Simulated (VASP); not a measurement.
# Si5C (P4/mmm) in VASP: further runs

The runs below take Si5C through single point, relaxation of cell and atoms, with PBE.

All numbers are computed with VASP 6.6.1; they aren't measurements. Logs are shortened: lines on timing, memory, paths and dates and some standing lists are left out, and cuts for length are marked.

**1. The cell of the first run**

It takes space group P4/mmm (No. 123, tetragonal). The conventional cell has a = 2.715 Å, b = 2.715 Å, c = 10.416 Å, α = 90.00°, β = 90.00°, γ = 90.00°. Si (site symmetry 4mm) has 4 C at 2.26 Å and 9 Si at 2.38 to 2.85 Å within 3.0 Å. Si (site symmetry 4mm) has 12 Si at 2.71 to 2.85 Å and 1 C at 3.29 Å within 3.6 Å. Within 3.6 Å of Si (site symmetry 4/mmm) lie 12 Si at 2.71 Å. C (site symmetry 4/mmm) has 8 Si at 2.26 Å and 4 C at 2.71 Å within 3.0 Å.

**2. Single point, PBE, collinear spin**

Input file INCAR:

```
SYSTEM = Si5C
ALGO = Normal
EDIFF = 1E-6
ENCUT = 520
GGA = PE
ISIF = 2
ISMEAR = 0
ISPIN = 2
LASPH = .True.
LCHARG = .False.
LORBIT = 11
LREAL = .False.
LWAVE = .False.
MAGMOM = 0 0 0 0 0 1
NBANDS = 25
NELM = 150
PREC = Accurate
SIGMA = 0.1
```

Input file KPOINTS:

```
k-points
0
Gamma
  6 6 2
  0 0 0
```

Input file POSCAR:

```
Si5C
1.0
    2.7148010627      0.0000000000      0.0000000000
    0.0000000000      2.7148010627      0.0000000000
    0.0000000000      0.0000000000     10.4158395724
Si C
5 1
Direct
    0.5000000000      0.5000000000      0.1144019066
    0.0000000000      0.0000000000      0.3162549157
    0.5000000000      0.5000000000      0.5000000000
    0.0000000000      0.0000000000      0.6837450843
    0.5000000000      0.5000000000      0.8855980934
    0.0000000000      0.0000000000      0.0000000000
```

Potentials or basis: VASP PAW PBE potentials, release 64 (Si, C).

Launch:

```bash
$ cat potpaw_PBE.64/Si/POTCAR potpaw_PBE.64/C/POTCAR > POTCAR
$ mpirun -np 1 vasp_std > vasp.out
```

OUTCAR:

```text
SYSTEM = Si5C
   EDIFF = 1E-6
   ENCUT = 520
   GGA = PE
   ISIF = 2
   ISMEAR = 0
   ISPIN = 2
   LASPH = .True.
   LORBIT = 11
   LREAL = .False.
   NELM = 150
   PREC = Accurate

 ion  position               nearest neighbor table
   1  0.500  0.500  0.114-   6 2.26   6 2.26   6 2.26   6 2.26   5 2.38   2 2.85   2 2.85   2 2.85
                             2 2.85
   2  0.000  0.000  0.316-   3 2.71   3 2.71   3 2.71   3 2.71   1 2.85   1 2.85   1 2.85   1 2.85

   3  0.500  0.500  0.500-   2 2.71   4 2.71   2 2.71   4 2.71   2 2.71   4 2.71   2 2.71   4 2.71

   4  0.000  0.000  0.684-   3 2.71   3 2.71   3 2.71   3 2.71   5 2.85   5 2.85   5 2.85   5 2.85

   5  0.500  0.500  0.886-   6 2.26   6 2.26   6 2.26   6 2.26   1 2.38   4 2.85   4 2.85   4 2.85
                             4 2.85
   6  0.000  0.000  0.000-   1 2.26   5 2.26   1 2.26   5 2.26   1 2.26   5 2.26   1 2.26   5 2.26

  LATTYP: Found a simple tetragonal cell.
 ALAT       =     2.7148010627
 C/A-ratio  =     3.8366861261

  Lattice vectors:

 A1 = (   2.7148010627,   0.0000000000,   0.0000000000)
 A2 = (   0.0000000000,   2.7148010627,   0.0000000000)
 A3 = (   0.0000000000,   0.0000000000,  10.4158395724)

Analysis of symmetry for initial positions (statically):
=====================================================================
 Subroutine PRICEL returns:
 Original cell was already a primitive cell.

 Routine SETGRP: Setting up the symmetry group for a
 simple tetragonal supercell.

 Subroutine GETGRP returns: Found 16 space group operations
 (whereof 16 operations were pure point group operations)
 out of a pool of 16 trial point group operations.

The static configuration has the point symmetry D_4h.

Analysis of symmetry for dynamics (positions and initial velocities):
=====================================================================
 Subroutine PRICEL returns:
 Original cell was already a primitive cell.

 Routine SETGRP: Setting up the symmetry group for a
 simple tetragonal supercell.

 Subroutine GETGRP returns: Found 16 space group operations
 (whereof 16 operations were pure point group operations)
 out of a pool of 16 trial point group operations.

The dynamic configuration has the point symmetry D_4h.

Analysis of structural, dynamic, and magnetic symmetry:
=====================================================================
 Subroutine PRICEL returns:
 Original cell was already a primitive cell.

 Routine SETGRP: Setting up the symmetry group for a
 simple tetragonal supercell.

[... 142 lines left out ...]
 maximum number of plane-waves:      2104
   NGX = 11   NGY = 11   NGZ = 39

 number of electron      24.0000002 magnetization       0.0011437

 Free energy of the ion-electron system (eV)
  ---------------------------------------------------
  ext. energy  EPLUGINS =         0.00000000
  ---------------------------------------------------
  free energy    TOTEN  =       -30.83075627 eV

  energy without entropy =      -30.82243255  energy(sigma->0) =      -30.82659441

 E-fermi :  10.3439     XC(G=0): -11.4459

 val. band max:       10.1770354259   @ k =   0.0000   0.0000   0.5000
 cond. band min:      10.3898965468   @ k =   0.3333   0.0000   0.0000
 fundamental gap:      0.2128611209
 Fermi energy:        10.3438632927

 spin component 1

 k-point     1 :       0.0000    0.0000    0.0000
  band No.  band energies     occupation
      1      -6.2077      1.00000
      2      -3.5783      1.00000
      3      -2.6988      1.00000
      4       0.4142      1.00000
      5       0.7155      1.00000
      6       6.2622      1.00000
[... 529 lines left out ...]
     23      12.6361      0.00000
     24      15.3610      0.00000
 Fermi energy:        10.3438632927

 spin component 2

 k-point     1 :       0.0000    0.0000    0.0000
  band No.  band energies     occupation
      1      -6.2071      1.00000
      2      -3.5783      1.00000
      3      -2.6987      1.00000
      4       0.4144      1.00000
      5       0.7157      1.00000
      6       6.2623      1.00000
[... 529 lines left out ...]
     23      12.6362      0.00000
     24      15.3611      0.00000
 [bands above 24 left out]

------------------------ aborting loop because EDIFF is reached ----------------------------------------

  FORCE on cell =-STRESS in cart. coord.  units (eV):
  Direction    XX          YY          ZZ          XY          YZ          ZX
  --------------------------------------------------------------------------------------
  -------------------------------------------------------------------------------------
  Total       -0.0306268     -0.0306268     -0.0353342      0.0000000      0.0000000      0.0000000
  in kB       -0.6392067     -0.6392067     -0.7374555      0.0000000      0.0000000      0.0000000
  external PRESSURE =      -0.6719563 kB  Pullay stress =       0.0000000 kB

 VOLUME and BASIS-vectors are now :
 -----------------------------------------------------------------------------
  energy-cutoff  :      520.00
  volume of cell :       76.77
      direct lattice vectors                 reciprocal lattice vectors
     2.714801063  0.000000000  0.000000000     0.368351116  0.000000000  0.000000000
     0.000000000  2.714801063  0.000000000     0.000000000  0.368351116  0.000000000
     0.000000000  0.000000000 10.415839572     0.000000000  0.000000000  0.096007623

 POSITION                                       TOTAL-FORCE (eV/Angst)
 -----------------------------------------------------------------------------------
      1.35740      1.35740      1.19159         0.000000     -0.000000      0.000956
      0.00000      0.00000      3.29406         0.000000      0.000000     -0.001142
      1.35740      1.35740      5.20792        -0.000000     -0.000000      0.000000
      0.00000      0.00000      7.12178        -0.000000      0.000000      0.001142
      1.35740      1.35740      9.22425        -0.000000      0.000000     -0.000956
      0.00000      0.00000      0.00000        -0.000000     -0.000000      0.000000
 -----------------------------------------------------------------------------------
    total drift:                                0.000000     -0.000000      0.000000

  FREE ENERGIE OF THE ION-ELECTRON SYSTEM (eV)
  ---------------------------------------------------
  free  energy   TOTEN  =       -30.8307562693 eV

  energy  without entropy=      -30.8224325471  energy(sigma->0) =      -30.82659441

 total charge

# of ion       s       p       d       tot
------------------------------------------
    1        0.807   0.713   0.000   1.520
    2        0.848   0.692   0.000   1.539
    3        0.841   0.709   0.000   1.550
    4        0.848   0.692   0.000   1.539
    5        0.807   0.713   0.000   1.520
    6        0.913   1.354   0.000   2.267
--------------------------------------------------
tot          5.064   4.872   0.000   9.936

 magnetization (x)

# of ion       s       p       d       tot
------------------------------------------
    1       -0.000  -0.000   0.000  -0.000
    2       -0.000  -0.000   0.000  -0.000
    3       -0.000  -0.000   0.000  -0.000
    4       -0.000  -0.000   0.000  -0.000
    5       -0.000  -0.000   0.000  -0.000
    6        0.000   0.000   0.000   0.000
--------------------------------------------------
tot          0.000   0.000   0.000   0.000
```

OSZICAR:

```text
N       E                     dE             d eps       ncg     rms          rms(c)
DAV:   1     0.343014598914E+02    0.34301E+02   -0.95667E+03  2000   0.819E+02
DAV:   2    -0.285594946550E+02   -0.62861E+02   -0.58498E+02  2499   0.131E+02
DAV:   3    -0.316928820694E+02   -0.31334E+01   -0.30689E+01  2624   0.235E+01
DAV:   4    -0.317199067446E+02   -0.27025E-01   -0.27001E-01  2375   0.253E+00
DAV:   5    -0.317201227382E+02   -0.21599E-03   -0.21594E-03  2651   0.219E-01    0.861E+00
DAV:   6    -0.309991911796E+02    0.72093E+00   -0.38996E+00  2622   0.947E+00    0.478E+00
DAV:   7    -0.308316380635E+02    0.16755E+00   -0.12527E+00  2487   0.474E+00    0.282E+00
DAV:   8    -0.308268247466E+02    0.48133E-02   -0.16843E-01  2452   0.184E+00    0.970E-01
DAV:   9    -0.308293197114E+02   -0.24950E-02   -0.17670E-02  2389   0.597E-01    0.318E-01
DAV:  10    -0.308299071640E+02   -0.58745E-03   -0.10653E-03  2530   0.157E-01    0.241E-01
DAV:  11    -0.308302974812E+02   -0.39032E-03   -0.18919E-04  2558   0.643E-02    0.143E-01
DAV:  12    -0.308306812122E+02   -0.38373E-03   -0.22857E-04  2545   0.725E-02    0.500E-02
DAV:  13    -0.308307009605E+02   -0.19748E-04   -0.48007E-05  2390   0.324E-02    0.281E-02
DAV:  14    -0.308307189832E+02   -0.18023E-04   -0.16122E-05  2506   0.175E-02    0.211E-02
DAV:  15    -0.308307478271E+02   -0.28844E-04   -0.63396E-05  2510   0.350E-02    0.105E-02
DAV:  16    -0.308307544758E+02   -0.66487E-05   -0.22285E-05  2532   0.206E-02    0.745E-03
DAV:  17    -0.308307558591E+02   -0.13832E-05   -0.43750E-06  2375   0.940E-03    0.420E-03
DAV:  18    -0.308307562693E+02   -0.41027E-06   -0.17115E-06  2050   0.540E-03
   1 F= -.30830756E+02 E0= -.30826594E+02  d E =-.832372E-02  mag=     0.0004
```

stdout:

```text
POSCAR found type information on POSCAR SiC
 POSCAR found :  2 types and       6 ions
 scaLAPACK will be used
 LDA part: xc-table for (Slater+PW92), standard interpolation
 POSCAR, INCAR and KPOINTS ok, starting setup
 FFT: planning ... GRIDC
 FFT: planning ... GRID_SOFT
 FFT: planning ... GRID
 WAVECAR not read
 entering main loop
```

Run time: 70 s. Hardware: 1 thread of Intel Xeon Platinum 8375C at 2.90GHz (Ice Lake), shared host; peak memory 0.22 GiB.

Results:

```yaml
Free_energy: -30.8308 eV
Pressure: -0.1 GPa
Band_gap_on_the_k_mesh: zero (filled and empty bands overlap)
Net_moment: 0.00 μB per cell
Valence_electrons_inside_the_program's_atomic_spheres: Si 1.52, 1.54, 1.55 (equal values listed once); C 2.27
```

Caveat: the k points lie up to 0.39 Å⁻¹ apart, too coarse for converged energies and pressures of a metal.

**3. Single point, PBE, collinear spin**

This run uses another cell than the first one, of 14.80 Å³/atom.

Input file INCAR:

```
PREC     = Accurate       # precision mode
ENCUT    = 520            # plane-wave cutoff, eV
EDIFF    = 1E-6           # SCF threshold, eV
ISMEAR   = 0              # smearing method
SIGMA    = 0.1            # smearing width, eV
LREAL    = F              # projectors in reciprocal space
LASPH    = T              # aspherical terms in the spheres
NELM     = 150            # most SCF steps
ALGO     = Normal         # electronic algorithm
ISIF     = 2              # what is computed and relaxed
LWAVE    = F              # write WAVECAR
LCHARG   = F              # write CHGCAR
ISPIN    = 2              # spin polarisation
MAGMOM   = 0 0 0 0 0 1    # initial moments
LORBIT   = 11             # projections on sites
GGA      = PE             # functional
NBANDS   = 25             # bands
```

Input file KPOINTS:

```
Automatic mesh
0
Gamma
  6 6 2
```

Input file POSCAR:

```
Si5C
1.0
    2.7558119000      0.0000000000      0.0000000000
    0.0000000000      2.7558119000      0.0000000000
    0.0000000000      0.0000000000     11.6919196900
Si C
5 1
Direct
    0.5000000000      0.5000000000      0.1666666700
    0.0000000000      0.0000000000      0.3333333300
    0.5000000000      0.5000000000      0.5000000000
    0.0000000000      0.0000000000      0.6666666700
    0.5000000000      0.5000000000      0.8333333300
    0.0000000000      0.0000000000      0.0000000000
```

Potentials or basis: VASP PAW PBE potentials, release 64 (Si, C).

Launch:

```bash
$ cat potpaw_PBE.64/Si/POTCAR potpaw_PBE.64/C/POTCAR > POTCAR
$ mpirun -np 1 vasp_std > vasp.out
```

OUTCAR:

```text
PREC = Accurate
   ENCUT = 520
   EDIFF = 1E-6
   ISMEAR = 0
   LREAL = F
   LASPH = T
   NELM = 150
   ISIF = 2
   ISPIN = 2
   LORBIT = 11
   GGA = PE

 ion  position               nearest neighbor table
   1  0.500  0.500  0.167-   2 2.76   2 2.76   2 2.76   2 2.76
   2  0.000  0.000  0.333-   1 2.76   1 2.76   1 2.76   1 2.76   3 2.76   3 2.76   3 2.76   3 2.76

   3  0.500  0.500  0.500-   2 2.76   4 2.76   2 2.76   4 2.76   2 2.76   4 2.76   2 2.76   4 2.76

   4  0.000  0.000  0.667-   5 2.76   5 2.76   5 2.76   5 2.76   3 2.76   3 2.76   3 2.76   3 2.76

   5  0.500  0.500  0.833-   4 2.76   4 2.76   4 2.76   4 2.76
[... 1317 lines left out ...]
      1.37791      1.37791      1.94865        -0.000000      0.000000     -1.236129
      0.00000      0.00000      3.89731         0.000000     -0.000000     -0.075836
      1.37791      1.37791      5.84596        -0.000000     -0.000000      0.000000
      0.00000      0.00000      7.79461        -0.000000      0.000000      0.075836
      1.37791      1.37791      9.74327        -0.000000     -0.000000      1.236129
      0.00000      0.00000      0.00000        -0.000000     -0.000000      0.000000
 -----------------------------------------------------------------------------------
    total drift:                                0.000000     -0.000000     -0.000000

  FREE ENERGIE OF THE ION-ELECTRON SYSTEM (eV)
  ---------------------------------------------------
  free  energy   TOTEN  =       -28.5408900455 eV

  energy  without entropy=      -28.5157108438  energy(sigma->0) =      -28.52830044

 total charge

# of ion       s       p       d       tot
------------------------------------------
    1        0.847   0.628   0.000   1.475
    2        0.842   0.688   0.000   1.530
    3        0.835   0.696   0.000   1.531
    4        0.842   0.688   0.000   1.530
    5        0.847   0.628   0.000   1.475
    6        1.046   0.976   0.000   2.022
--------------------------------------------------
tot          5.260   4.303   0.000   9.563

 magnetization (x)

# of ion       s       p       d       tot
------------------------------------------
    1        0.000   0.000   0.000   0.000
    2        0.000   0.000   0.000   0.000
    3        0.000   0.000   0.000   0.000
    4        0.000   0.000   0.000   0.000
    5        0.000   0.000   0.000   0.000
    6        0.000  -0.000   0.000  -0.000
--------------------------------------------------
tot          0.000   0.000   0.000   0.000
```

stdout:

```text
POSCAR found type information on POSCAR SiC
 POSCAR found :  2 types and       6 ions
 scaLAPACK will be used
 LDA part: xc-table for (Slater+PW92), standard interpolation
 POSCAR, INCAR and KPOINTS ok, starting setup
 FFT: planning ... GRIDC
 FFT: planning ... GRID_SOFT
 FFT: planning ... GRID
 WAVECAR not read
 entering main loop
```

Run time: 90 s. Hardware: 1 thread of Intel Xeon Platinum 8375C at 2.90GHz (Ice Lake), shared host; peak memory 0.24 GiB.

What came out:

* Free energy: -28.5409 eV
* Pressure: -8.8 GPa
* Largest force: 1.236 eV/Å
* Band gap on the k mesh: zero (filled and empty bands overlap)
* Net moment: 0.00 μB per cell
* Valence electrons inside the program's atomic spheres: Si 1.48, 1.53 (equal values listed once); C 2.02

Forces on the atoms (eV/Å):
```
Si   0.000  0.000 -1.236
Si   0.000  0.000 -0.076
Si   0.000  0.000  0.000
Si   0.000  0.000  0.076
Si   0.000  0.000  1.236
C    0.000  0.000  0.000
```

Caveat: the k points lie up to 0.38 Å⁻¹ apart, too coarse for converged energies and pressures of a metal; forces of over 1 eV/Å act on the atoms, so gaps and moduli don't describe the material at rest.

(Continued in part 2 of 2.)

The gap in the log of VASP goes by the Fermi energy; the results here count the filled bands.
